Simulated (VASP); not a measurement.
**InSe: formation energy of a vacancy on the Se site**

Wanted: what a vacancy on the Se site costs in InSe and how the lattice relaxes round it. The start is a cell from a database of measured crystal structures.

Program: VASP 6.6.1. Level of theory: r2SCAN; plane waves and PAW (In, Se), in the first sound run; inputs show where later runs differ. Results are calculated unless marked as measured.

Most raw output is cut from this account.

The database entry behind the starting cell differs from later determinations by our own check (c about 1.7 % long), so it need not match the best structure at ambient conditions.

**1. The host crystal**

It takes space group P6_3/mmc (No. 194, hexagonal). The conventional cell has a = 4.050 Å, b = 4.050 Å, c = 16.930 Å, α = 90.00°, β = 90.00°, γ = 120.00°. In has 3 Se at 2.52 Å nearest. Nearest to Se lie 3 In at 2.52 Å. Farther neighbours and most contacts between anions are not listed.

**2. Relaxing the host crystal**

First cell and atoms are relaxed at a raised cutoff, so that later runs start from this functional's own cell.

The input, INCAR:

```
SYSTEM = InSe
PREC = Accurate
ENCUT = 350
EDIFF = 1E-06
NELM = 120
ISMEAR = 0
SIGMA = 0.05
LREAL = .FALSE.
ALGO = Normal
METAGGA = R2SCAN
LASPH = .TRUE.
NBANDS = 26
LORBIT = 11
LWAVE = .FALSE.
LCHARG = .FALSE.
KPAR = 4
IBRION = 2
NSW = 40
ISIF = 3
EDIFFG = -0.02
POTIM = 0.4
```

The input, POSCAR:

```
InSe
1.0
    4.0500000000      0.0000000000      0.0000000000
   -2.0250000000      3.5074028853      0.0000000000
    0.0000000000      0.0000000000     16.9300000000
In Se
4 4
Direct
    0.6666666667      0.3333333333      0.8430000000
    0.3333333333      0.6666666667      0.3430000000
    0.6666666667      0.3333333333      0.6570000000
    0.3333333333      0.6666666667      0.1570000000
    0.6666666667      0.3333333333      0.3980000000
    0.3333333333      0.6666666667      0.8980000000
    0.6666666667      0.3333333333      0.1020000000
    0.3333333333      0.6666666667      0.6020000000
```

The input, KPOINTS:

```
Automatic mesh
0
Gamma
5 5 2
0 0 0
```

Potentials, in the order of the species: In and Se (PBE family, release 64).

The run is started by

```
mpirun -np 4 vasp_std
```

Elapsed: 8.5 min, on 4 MPI ranks of AMD EPYC 9R45, shared host; peak memory 1.2 GiB.

The gap is read on the k-mesh alone, so it is an upper bound where the band edges lie off the mesh. The PAW data sets were made with PBE, which is usual practice but a small mismatch for other functionals. The data set In keeps the semicore shell frozen, which is cheaper and a little less accurate. The run keeps the 24 symmetry operations of its start, so it cannot find a distortion of lower symmetry.

Step by step:

```
step  energy less that of the first step (eV)  largest force (eV/Å)  pressure (GPa)  volume (Å³)
   1                                   0.0000                3.1125            7.13       240.49
   2                                  -1.2914                0.2374           -4.22       279.31
   3                                  -1.4707                0.9504           -2.11       267.80
   4                                  -1.7219                0.5229           -1.35       258.01
   5                                  -1.8170                0.2108           -0.13       247.31
   6                                  -1.8188                0.1771           -0.32       248.76
   7                                  -1.8938                0.2092            0.35       244.72
   8                                  -1.9155                0.2366            1.00       241.20
   9                                  -1.9331                0.1585           -0.46       245.62
  10                                  -1.9386                0.0447            0.00       244.18
  11                                  -1.9390                0.0314            0.00       244.18
  12                                  -1.9393                0.0386            0.02       244.18
  13                                  -1.9396                0.0341            0.03       244.22
  14                                  -1.9403                0.0198            0.09       244.36
  15                                  -1.9412                0.0097            0.19       244.64
  16                                  -1.9413                0.0227            0.25       244.78
  17                                  -1.9415                0.0205            0.23       244.96
  18                                  -1.9421                0.0129            0.17       245.52
  19                                  -1.9427                0.0019            0.05       246.62
```

```
conventional cell, symmetrised  before   after  change
                         a (Å)   4.050   4.053  +0.1 %
                         b (Å)   4.050   4.053  +0.1 %
                         c (Å)  16.930  17.338  +2.4 %
              volume (Å³/atom)   30.06   30.83  +2.5 %
```

The atoms that moved most (Å, as changes of fractional coordinates times the final cell):

```
atom     dx     dy      dz  length
 In4  0.000  0.000   0.218   0.218
 In3  0.000  0.000   0.218   0.218
 In2  0.000  0.000  -0.218   0.218
 In1  0.000  0.000  -0.218   0.218
 Se7  0.000  0.000  -0.095   0.095
 Se5  0.000  0.000   0.095   0.095
 Se6  0.000  0.000   0.095   0.095
 Se8  0.000  0.000  -0.095   0.095
```

Final coordinates:

```xyz
8
Lattice="4.0527 0.0000 0.0000 -2.0264 3.5098 0.0000 0.0000 0.0000 17.3382" Properties=species:S:1:pos:R:3 pbc="T T T"
In    2.0264    1.1699   14.3980
In    0.0000    2.3398    5.7289
In    2.0264    1.1699   11.6092
In    0.0000    2.3398    2.9402
Se    2.0264    1.1699    6.9956
Se    0.0000    2.3398   15.6647
Se    2.0264    1.1699    1.6735
Se    0.0000    2.3398   10.3426
```

A gap read on the k-mesh alone can miss the band edges.

Numbers from this step:

| Quantity | Value |
| --- | --- |
| electronic cycles | 146 |
| electrons | 36 |
| free energy (TOTEN) | -152.9229 eV |
| Fermi energy | 2.415 eV |
| metallic | no |
| gap on the k-mesh | 0.8926 eV |
| least direct gap on the k-mesh | 0.8926 eV |

The run ended after 19 ionic steps, 1.943 eV below its first step, once forces and stress met EDIFFG = -0.02.

**3. Screening in the host**

This step: PBE; plane waves and PAW (In, Se) (VASP 6.6.1).

Charged cells interact with their images through the host's screening, so the correction needs its dielectric constant.

The input, INCAR:

```
SYSTEM = InSe
PREC = Accurate
ENCUT = 300
EDIFF = 1E-08
NELM = 120
ISMEAR = 0
SIGMA = 0.05
LREAL = .FALSE.
ALGO = Normal
GGA = PE
NBANDS = 26
LWAVE = .FALSE.
LCHARG = .FALSE.
KPAR = 4
LASPH = .TRUE.
LEPSILON = .TRUE.
IBRION = 8
NSW = 1
```

The input, POSCAR:

```
InSe
1.0
    4.0527192663      0.0000000000      0.0000000000
   -2.0263596332      3.5097578390      0.0000000000
    0.0000000000      0.0000000000     17.3381553479
In Se
4 4
Direct
    0.6666666667      0.3333333333      0.8304221673
    0.3333333333      0.6666666667      0.3304221673
    0.6666666667      0.3333333333      0.6695778327
    0.3333333333      0.6666666667      0.1695778327
    0.6666666667      0.3333333333      0.4034787477
    0.3333333333      0.6666666667      0.9034787477
    0.6666666667      0.3333333333      0.0965212523
    0.3333333333      0.6666666667      0.5965212523
```

The input, KPOINTS:

```
Automatic mesh
0
Gamma
6 6 2
0 0 0
```

The run is started by

```
mpirun -np 4 vasp_std
```

Elapsed: 3.8 min, on 4 MPI ranks; peak memory 1.8 GiB; 15 min of CPU time.

Energies printed during the response cycles are not total energies of the cell. With a direct gap this small, the dielectric response converges slowly with the mesh, so tensor and charges are uncertain; a mesh that holds the point of the least gap tends to give too large a tensor.

Numbers from this step:

```
pressure of the cell           : 1.754 GPa
largest force of the cell      : 0.2283 eV/Å
Fermi energy                   : 2.692 eV
gap on the k-mesh              : 0.4912 eV
least direct gap on the k-mesh : 0.4912 eV
```

Electronic dielectric tensor with local fields:

```
 8.19  0.00  0.00
 0.00  8.19  0.00
 0.00  0.00 14.59
```

Ionic part of the static dielectric tensor:

```
3.38 0.00 0.00
0.00 3.38 0.00
0.00 0.00 0.44
```

Born effective charge (e), principal values of the symmetric part by kind of site:

```
atom  atoms with these values    low  middle   high   mean
 In1                        4   0.97    2.52   2.52   2.01
 Se5                        4  -2.52   -2.52  -0.97  -2.01
```

In full for Se5:

```
-2.52  0.00  0.00
 0.00 -2.52  0.00
 0.00  0.00 -0.97
```

Lines of the infrared spectrum (strongest = 100):

```
position (cm⁻¹)  lines merged  squared mode dipole, relative
             11             2                            0.0
             22             1                            0.0
             36             2                            0.0
             37             2                            0.0
            103             1                            0.0
            106             1                            0.0
            175             4                            0.0
            179             4                            100
            192             1                            7.4
            202             1                            0.0
            227             2                            0.0
```

The electrons screen with a mean of 10.32 and the ions add 2.40; the sum enters the correction.

**4. The perfect supercell**

This step: r2SCAN; plane waves and PAW (In, Se) (VASP 6.6.1).

System of this step: InSe. Symmetry: P6_3/mmc, No. 194, hexagonal system. Conventional cell: a = 4.053 Å, b = 4.053 Å, c = 17.338 Å, α = 90.00°, β = 90.00°, γ = 120.00°. Nearest to In lie 3 Se at 2.66 Å and 1 In at 2.79 Å. Nearest to Se lie 3 In at 2.66 Å. Farther neighbours and most contacts between anions are not listed.

The same cell, mesh and cutoff without the defect give the energy to subtract and, in a gapped host, the band edges to count from, so that most errors cancel.

The input, INCAR:

```
SYSTEM = InSe
PREC = Normal
ENCUT = 300
EDIFF = 1E-05
NELM = 120
ISMEAR = 0
SIGMA = 0.05
LREAL = Auto
ALGO = Normal
METAGGA = R2SCAN
LASPH = .TRUE.
NBANDS = 96
LORBIT = 11
LWAVE = .FALSE.
LCHARG = .FALSE.
NCORE = 4
```

The input, POSCAR:

```
InSe
1.0
    8.1054385326      0.0000000000      0.0000000000
   -4.0527192664      7.0195156780      0.0000000000
    0.0000000000      0.0000000000     17.3381553479
In Se
16 16
Direct
    0.3333333334      0.1666666666      0.8304221673
    0.3333333333      0.6666666666      0.8304221673
    0.8333333333      0.1666666666      0.8304221673
    0.8333333333      0.6666666666      0.8304221673
    0.1666666666      0.3333333334      0.3304221673
    0.1666666666      0.8333333333      0.3304221673
    0.6666666666      0.3333333334      0.3304221673
    0.6666666666      0.8333333333      0.3304221673
    0.3333333334      0.1666666666      0.6695778327
    0.3333333333      0.6666666666      0.6695778327
    0.8333333333      0.1666666666      0.6695778327
    0.8333333333      0.6666666666      0.6695778327
    0.1666666666      0.3333333334      0.1695778327
    0.1666666666      0.8333333333      0.1695778327
    0.6666666666      0.3333333334      0.1695778327
    0.6666666666      0.8333333333      0.1695778327
    0.3333333334      0.1666666666      0.4034787477
    0.3333333333      0.6666666666      0.4034787477
    0.8333333333      0.1666666666      0.4034787477
    0.8333333333      0.6666666666      0.4034787477
    0.1666666666      0.3333333334      0.9034787477
    0.1666666666      0.8333333333      0.9034787477
    0.6666666666      0.3333333334      0.9034787477
    0.6666666666      0.8333333333      0.9034787477
    0.3333333334      0.1666666666      0.0965212523
    0.3333333333      0.6666666666      0.0965212523
    0.8333333333      0.1666666666      0.0965212523
    0.8333333333      0.6666666666      0.0965212523
    0.1666666666      0.3333333334      0.5965212523
    0.1666666666      0.8333333333      0.5965212523
    0.6666666666      0.3333333334      0.5965212523
    0.6666666666      0.8333333333      0.5965212523
```

The input, KPOINTS:

```
Automatic mesh
0
Gamma
2 2 1
0 0 0
```

The run is started by

```
mpirun -np 4 vasp_std
```

Run time: 41 s. Hardware: 4 MPI ranks; peak memory 0.65 GiB.

This step gave:

| Property | Result |
| --- | --- |
| electronic cycles | 14 |
| electrons | 144 |
| free energy (TOTEN) | -611.2317 eV |
| Fermi energy | 2.453 eV |
| gap on the k-mesh | 0.8891 eV |

No direct gap is given, since this cell folds other wave vectors onto the zone centre.

The perfect cell has a gap of 0.89 eV on this mesh, with its valence-band top at 2.218 eV, and charged states follow.

**5. Reference Se**

This step: r2SCAN; plane waves and PAW (Se) (VASP 6.6.1).

System of this step: Se. The structure is trigonal, space group P3_121 (No. 152). The conventional cell has a = 4.505 Å, b = 4.505 Å, c = 4.979 Å, α = 90.00°, β = 90.00°, γ = 120.00°. Nearest to Se lie 2 Se at 2.38 Å.

The reference for Se is its crystal, relaxed at the cutoff of the large cell.

The input, INCAR:

```
SYSTEM = Se
PREC = Normal
ENCUT = 300
EDIFF = 1E-05
NELM = 120
ISMEAR = 0
SIGMA = 0.1
LREAL = Auto
ALGO = Normal
METAGGA = R2SCAN
LASPH = .TRUE.
NBANDS = 15
LORBIT = 11
LWAVE = .FALSE.
LCHARG = .FALSE.
KPAR = 4
IBRION = 2
NSW = 25
ISIF = 3
EDIFFG = -0.02
POTIM = 0.4
```

The input, POSCAR:

```
Se
1.0
    4.5048207049      0.0000000000      0.0000000000
   -2.2524103524      3.9012891699      0.0000000000
    0.0000000000      0.0000000000      4.9787963167
Se
3
Direct
    0.2178929800      0.0000000000      0.3333333300
    0.0000000000      0.2178929800      0.6666666700
    0.7821070200      0.7821070200      0.0000000000
```

The input, KPOINTS:

```
Automatic mesh
0
Gamma
7 7 6
0 0 0
```

The projector-augmented-wave data sets are Se (PBE family, release 64).

The run is started by

```
mpirun -np 4 vasp_std
```

The job ended after 17 s (4 MPI ranks; peak memory 0.47 GiB; 65 s of CPU time).

The run keeps the 6 symmetry operations of its start, so it cannot find a distortion of lower symmetry.

Step by step:

```
step  energy less that of the first step (eV)  largest force (eV/Å)  pressure (GPa)  volume (Å³)
   1                                   0.0000                0.0311           -0.05        87.50
   2                                  -0.0001                0.0024            0.03        87.42
   3                                  -0.0001                0.0044            0.05        87.39
   4                                  -0.0002                0.0053            0.05        87.45
```

```
conventional cell, symmetrised  before  after  change
                         a (Å)   4.505  4.500  -0.1 %
                         b (Å)   4.505  4.500  -0.1 %
                         c (Å)   4.979  4.986  +0.2 %
              volume (Å³/atom)   29.17  29.15  -0.1 %
```

Final coordinates:

```xyz
3
Lattice="4.5000 0.0000 0.0000 -2.2500 3.8972 0.0000 0.0000 0.0000 4.9864" Properties=species:S:1:pos:R:3 pbc="T T T"
Se    0.9786    0.0000    1.6621
Se   -0.4893    0.8475    3.3243
Se    1.7607    3.0497    0.0000
```

This step gave:

| Item | Value |
| --- | --- |
| electronic cycles | 20 |
| electrons | 18 |
| free energy (TOTEN) | -42.92 eV |
| Fermi energy | 2.254 eV |
| gap on the k-mesh | 1.483 eV |
| least direct gap on the k-mesh | 1.693 eV |

The run ended after 4 ionic steps, 0.000 eV below its first step, once forces and stress met EDIFFG = -0.02.

Energy at zero smearing: -42.91538 eV.

**6. Reference In**

This step: r2SCAN; plane waves and PAW (In) (VASP 6.6.1).

System of this step: In. It takes space group I4/mmm (No. 139, tetragonal). The conventional cell has a = 3.246 Å, b = 3.246 Å, c = 4.939 Å, α = 90.00°, β = 90.00°, γ = 90.00°. Nearest to In lie 12 In at 3.25 to 3.37 Å.

In is not exchanged here; its energy serves the host's formation enthalpy.

Changes to INCAR since step 5:

```diff
@@ -1,2 +1,2 @@
-SYSTEM = Se
+SYSTEM = In
 PREC = Normal
@@ -5,3 +5,3 @@
 NELM = 120
-ISMEAR = 0
+ISMEAR = 1
 SIGMA = 0.1
@@ -11,3 +11,3 @@
 LASPH = .TRUE.
-NBANDS = 15
+NBANDS = 7
 LORBIT = 11
```

The input, POSCAR:

```
In
1.0
   -1.6228100628      1.6228100628      2.4694200000
    1.6228100628     -1.6228100628      2.4694200000
    1.6228100628      1.6228100628     -2.4694200000
In
1
Direct
    0.0000000000      0.0000000000      0.0000000000
```

The input, KPOINTS:

```
Automatic mesh
0
Gamma
11 11 11
0 0 0
```

Potentials, in the order of the species: In (PBE family, release 64).

The run is started by

```
mpirun -np 4 vasp_std
```

Run time: 11 s. Hardware: 4 MPI ranks; peak memory 0.34 GiB.

This run has no spin polarisation. Its electron count is odd, so without a moment it is a metal by construction. The k-mesh is coarse for a metal. The run keeps the 16 symmetry operations of its start, so it cannot find a distortion of lower symmetry.

Relaxation path:

```
step  energy less that of the first step (eV)  largest force (eV/Å)  pressure (GPa)  volume (Å³)
   1                                   0.0000                0.0000            0.45        26.01
   2                                  -0.0004                0.0000            0.23        26.23
   3                                  -0.0003                0.0000           -0.22        26.47
   4                                  -0.0004                0.0000           -0.14        26.36
   5                                  -0.0004                0.0000           -0.02        26.30
```

```
conventional cell, symmetrised  before  after  change
                         a (Å)   3.246  3.260  +0.4 %
                         b (Å)   3.246  3.260  +0.4 %
                         c (Å)   4.939  4.949  +0.2 %
              volume (Å³/atom)   26.01  26.30  +1.1 %
```

Final coordinates:

```xyz
1
Lattice="-1.6300 1.6300 2.4743 1.6300 -1.6300 2.4743 1.6300 1.6300 -2.4743" Properties=species:S:1:pos:R:3 pbc="T T T"
In    0.0000    0.0000    0.0000
```

This step gave:

```yaml
electrons: 3
free_energy_toten: -22.58 eV
energy_at_zero_smearing: -22.58 eV
fermi_energy: 4.961 eV
metallic: yes
```

The run ended after 5 ionic steps, 0.000 eV below its first step, once forces and stress met EDIFFG = -0.02.

Energy at zero smearing: -22.58182 eV.

**Correction: too coarse a k mesh for the dielectric tensor**

The dielectric tensor of the dielectric run in step 3 comes from a 6×6×2 mesh. It converges far more slowly with the k mesh than the energy does, because the transitions with the least energy weigh most and often lie in a small part of the zone. VASP doesn't warn of that, so only denser meshes can show it.

The rerun has a denser mesh (without the modes, to save time). Changes to INCAR:

```diff
-IBRION = 8
-NSW = 1
```

KPOINTS:

```
Automatic mesh
0
Gamma
24 24 8
0 0 0
```

VASP rounds the bands to 28 for these ranks. The runs side by side:

| run | k mesh | ε∞ xx | ε∞ zz | Born charge xx of the first In (e) | Born charge xx of the first Se (e) | wall time |
| --- | --- | --- | --- | --- | --- | --- |
| first run | 6×6×2 | 8.190 | 14.592 | 2.523 | -2.523 | 3.8 min |
| the same again | 6×6×2 | 8.190 | 14.592 | 2.523 | -2.523 | 4.1 min |
| test | 9×9×3 | 7.702 | 8.951 | 2.465 | -2.465 | 2.6 min |
| test | 12×12×4 | 7.650 | 7.739 | 2.460 | -2.460 | 5.1 min |
| test | 18×18×6 | 7.649 | 7.262 | 2.459 | -2.459 | 13 min |
| rerun | 24×24×8 | 7.651 | 7.196 | 2.459 | -2.459 | 28 min |

The last two rows agree within 0.067 in ε∞ and 0.001 e, so these results are converged in this setting to about that. The first run was on 4 MPI ranks of AMD EPYC 9R45 (Zen 5), shared host. The new runs used another build of VASP 6.6.1, on 16 MPI ranks of AMD EPYC (Zen 3) in a virtual machine, shared host.

ε∞ xx goes from 8.190 to 7.651 (-6.6 %), ε∞ zz goes from 14.592 to 7.196 (-50.7 %) and the Born charge xx of the first In goes from 2.523 to 2.459 e (-2.5 %). These values supersede the first ones. Other numbers and conclusions above still rest on the first settings, and may be off too.

(Part 1 of 2 ends here.)

[Lines on the potential files, build, host, timing and source positions are cut from VASP's logs without a mark.]

[Logs are printed without paths, hosts, clocks, repeated set-up lines and the standing remarks that a program may print on its own settings, such as how far it seeks lower states.]

[Hosts, paths, dates, database ids (printed as entryN), source tags and the programs' standing remarks are cut or masked in the printed files.]

[Runs that stopped without an error message from VASP are left out.]

[In band tables of VASP the shares of atoms and orbitals are scaled to a sum of 1 inside the atoms' spheres.]
